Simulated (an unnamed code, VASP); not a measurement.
# TiTeS (1T-TiSTe 3 layers, AA): VASP beside the unnamed code, part 2 of 2

One calculation is typed for both programs; each brings its own data sets. How far apart do they land? Of the first pair: The structure shown is the start of the unnamed-code relaxation below; VASP solves that cell, so the two are compared at the walk's first step.

VASP 6.6.1 and the unnamed code.

So far: The structure; the unnamed code: relaxation, PBE with D3(BJ); VASP: single point, PBE with D3(BJ), start cell, pair 1.

## Step 4: Differences

Known differences besides the potentials themselves: the unnamed code cuts the interaction across the vacuum, VASP repeats the sheet with a dipole correction (LDIPOL); the data sets hold 102 valence electrons in the unnamed code (on its default PAW (the set named soft_2) files) and 72 in VASP; the cutoff is 420 eV in the unnamed code and 400 eV in VASP. Total energies have different zeros and are not compared.

Forces (eV/Å; atoms numbered as in POSCAR):

| atom | unnamed code x, y, z | VASP x, y, z |
| --- | --- | --- |
| Te1 | 0.000, 0.000, 0.672 | 0.000, 0.000, 0.653 |
| Te2 | 0.000, 0.000, 0.587 | 0.000, 0.000, 0.601 |
| Te3 | 0.000, 0.000, 0.529 | 0.000, 0.000, 0.499 |
| Ti4 | 0.000, 0.000, 0.887 | 0.000, 0.000, 0.897 |
| Ti5 | 0.000, 0.000, 0.844 | 0.000, 0.000, 0.819 |
| Ti6 | 0.000, 0.000, 0.951 | 0.000, 0.000, 0.989 |
| S7 | 0.000, 0.000, -1.439 | 0.000, 0.000, -1.424 |
| S8 | 0.000, 0.000, -1.432 | 0.000, 0.000, -1.425 |
| S9 | 0.000, 0.000, -1.600 | 0.000, 0.000, -1.609 |

The forces differ by 12 meV/Å r.m.s., which is 2.0 % of the r.m.s. force of 0.613 eV/Å (both taken over all components). VASP's last cycles still show a density residual of 7e-02, so its state may not be settled. Where the cell holds vacuum, a pressure given here is an average over it and none of the material.

## Step 5: unnamed code: relaxation, PBE with D3(BJ)

This run makes the geometry at which the two programs are then compared.

The structure compared here is the end of the unnamed-code relaxation.

This is the run of step 2 again, met here at its other cell.

## Step 6: VASP: single point, PBE with D3(BJ), relaxed cell, pair 2

The same cell, functional, mesh and smearing now go to VASP, with its own data sets.

File INCAR:

```
SYSTEM = TiTeS
PREC = Accurate
ENCUT = 400
EDIFF = 1E-06
NELM = 120
ISMEAR = -1
SIGMA = 0.05
LREAL = .FALSE.
ALGO = Normal
GGA = PE
IVDW = 12
NBANDS = 45
LASPH = .TRUE.
LORBIT = 11
LWAVE = .FALSE.
LCHARG = .FALSE.
ISIF = 2
LDIPOL = .TRUE.
IDIPOL = 3
DIPOL = 0.5 0.5 0.27
LVHAR = .TRUE.
GGA_COMPAT = .FALSE.
NELMDL = -8
KPAR = 2
```

File POSCAR:

```
TiTeS
1.0
    3.5234505249      0.0000000000      0.0000000000
   -1.7617252624      3.0513976635      0.0000000000
    0.0000000000      0.0000000000     56.6304959650
Te Ti S
3 3 3
Direct
    0.6666666667      0.3333333333      0.1322012705
    0.6666666667      0.3333333333      0.2403596875
    0.6666666667      0.3333333333      0.3483482944
    0.0000000000      1.0000000000      0.1657936309
    0.0000000000      1.0000000000      0.2738058021
    0.0000000000      1.0000000000      0.3819747959
    0.3333333334      0.6666666666      0.1880682219
    0.3333333334      0.6666666666      0.2961046623
    0.3333333334      0.6666666666      0.4040841171
```

File KPOINTS:

```
Automatic mesh
0
Gamma
9 9 1
0 0 0
```

Potentials, in the order of the species: Te, Ti_sv and S (PBE family, release 64).

The run is started by

```bash
$ mpirun -np 2 vasp_std
```

Numbers of over 12 decimals in the logs are rounded to 6 here.

Output:

```text
[banner, memory and clock lines left out]
running    2 mpi-ranks, on    1 nodes
[...]
LDA part: xc-table for (Slater+PW92), standard interpolation
 [... a notice as in an earlier step ...]

 POSCAR, INCAR and KPOINTS ok, starting setup
[...]
entering main loop
       N       E                     dE             d eps       ncg     rms          rms(c)
DAV:   1     0.592783911350E+03    0.59278E+03   -0.28847E+04  1328   0.108E+03
DAV:   2     0.248722299934E+02   -0.56791E+03   -0.55831E+03  1387   0.315E+02
DAV:   3    -0.519849852140E+02   -0.76857E+02   -0.76151E+02  1497   0.109E+02
DAV:   4    -0.615763878672E+02   -0.95914E+01   -0.95630E+01  1728   0.344E+01
[...]
DAV:  55    -0.543311858056E+02   -0.38180E-05   -0.32262E-05  1480   0.212E-02    0.709E-02
DAV:  56    -0.543311796141E+02    0.61915E-05   -0.21986E-05  1424   0.195E-02    0.649E-02
DAV:  57    -0.543311796263E+02   -0.12196E-07   -0.84467E-06  1334   0.111E-02
   1 F= -.58024137E+02 E0= -.58004920E+02  d E =-.384335E-01
```

OUTCAR, selected parts (step 6):

```text
 Edisp (eV)   -3.69296

  Total      -0.18437    -0.18437    -0.12190    -0.00000     0.00000    -0.00000
  in kB      -0.48516    -0.48516    -0.32077    -0.00000     0.00000    -0.00000
  external pressure =       -0.43 kB  Pullay stress =        0.00 kB

 POSITION                                       TOTAL-FORCE (eV/Angst)
 -----------------------------------------------------------------------------------
      1.76173      1.01713      7.48662         0.000000      0.000000     -0.010710
      1.76173      1.01713     13.61169         0.000000     -0.000000     -0.013667
      1.76173      1.01713     19.72714        -0.000000      0.000000     -0.013899
      0.00000      0.00000      9.38898        -0.000000     -0.000000     -0.005008
      0.00000      0.00000     15.50576        -0.000000     -0.000000     -0.002870
      0.00000      0.00000     21.63142         0.000000     -0.000000     -0.003236
      0.00000      2.03427     10.65040         0.000000     -0.000000      0.016676
      0.00000      2.03427     16.76855         0.000000     -0.000000      0.014944
      0.00000      2.03427     22.88348        -0.000000      0.000000      0.017770
 -----------------------------------------------------------------------------------
    total drift:                               -0.000001      0.000000     -0.000284

  FREE ENERGIE OF THE ION-ELECTRON SYSTEM (eV)
  ---------------------------------------------------
  free  energy   TOTEN  =       -58.0241371836 eV

  energy  without entropy=      -57.9857036982  energy(sigma->0) =      -58.00492044

[... 1 part as in an earlier step ...]

[... 2 further parts left out ...]
[key lines of the parts left out:]
E-fermi :  -1.0187
```

## Step 7: Side by side

What differs besides the data sets and the points named for the pairs above, as far as they apply: the data sets hold 102 valence electrons in the unnamed code (on its default PAW (the set named soft_2) files) and 72 in VASP. Total energies have different zeros and are not compared.

The largest component of a force difference here is 18 meV/Å. VASP's last cycles still show a density residual of 6e-03, so its state may not be settled. Where the cell holds vacuum, a pressure given here is an average over it and none of the material.

## Step 8: Summary of results

```yaml
r_m_s_force_difference_single_point_pbe_with_d3_bj_start_cell_pair_1: 2.0 % of the r.m.s. force
r_m_s_force_difference_single_point_pbe_with_d3_bj_relaxed_cell_pair_2: 7.1 meV/Å
```

**Reading.** The r.m.s. force difference is 2.0 % of the r.m.s. force (single point, PBE with D3(BJ), start cell, pair 1), within the 3 % picked in this series as the mark of a large difference. The data sets hold unlike numbers of valence electrons (102 in the unnamed code and 72 in VASP), so part of the differences may come from the potentials. How closely two codes agree says nothing of how well the functional describes the real material.

## Going back: the electronic cycle stopped too early

The run discussed here is shown in an earlier part, not in this one.

The electronic cycle of VASP's single point of TiTeS at PBE with D3(BJ) with 69.84 Å³ of cell an atom ended like this:

```text
DAV:  34    -0.540295243332E+02    0.21177E-04   -0.28376E-05  1464   0.161E-02    0.737E-01
DAV:  35    -0.540295270839E+02   -0.27507E-05   -0.60282E-06  1244   0.853E-03    0.738E-01
DAV:  36    -0.540295271853E+02   -0.10137E-06   -0.60503E-06  1016   0.722E-03
```

It met EDIFF = 1e-06 eV while the density's residual, rms(c) in the last column, was still 0.074. EDIFF only tests the change in energy from one step to the next, and that can pause while the density is still moving.

The rerun has a tighter EDIFF. Changes to INCAR:

```diff
-EDIFF = 1E-06
+EDIFF = 1E-09
-NELM = 120
+NELM = 300
-KPAR = 2
+KPAR = 4
```

KPAR shares the k points among the ranks. The runs of the test:

| run | EDIFF (eV) | last rms(c) | largest force (eV/Å) |
| --- | --- | --- | --- |
| first run | 1e-06 | 7.4e-02 | 1.609 |
| the same again | 1e-06 | 7.4e-02 | 1.609 |
| test | 1e-08 | 3.2e-06 | 1.587 |
| rerun | 1e-09 | 3.2e-06 | 1.587 |

The last step of the series changes these results by at most 0.001 eV/Å, which is about how well the rerun is converged in this setting. The first run was on 2 MPI ranks of Intel Xeon Platinum 8259CL at 2.50GHz (Skylake/Cascade Lake), shared host. The new runs used another build of VASP 6.6.1, on 4 MPI ranks of AMD EPYC (Zen 3) in a virtual machine, shared host.

Single force components change by up to 0.037 eV/Å. These values supersede the first ones. Other numbers and conclusions above still rest on the first settings, and may be off too.

The r.m.s. difference from the unnamed code's forces goes from 12 to 6.5 meV/Å.

[Lines on the potential files, build, host, timing and source positions are cut from VASP's logs without a mark.]

[Logs are printed without paths, hosts, clocks, repeated set-up lines and the standing remarks that a program may print on its own settings, such as how far it seeks lower states.]

[Hosts, paths, dates, database ids (printed as entryN), source tags and the programs' standing remarks are cut or masked in the printed files.]

[VASP runs that did not converge can be left out without a line of their own.]
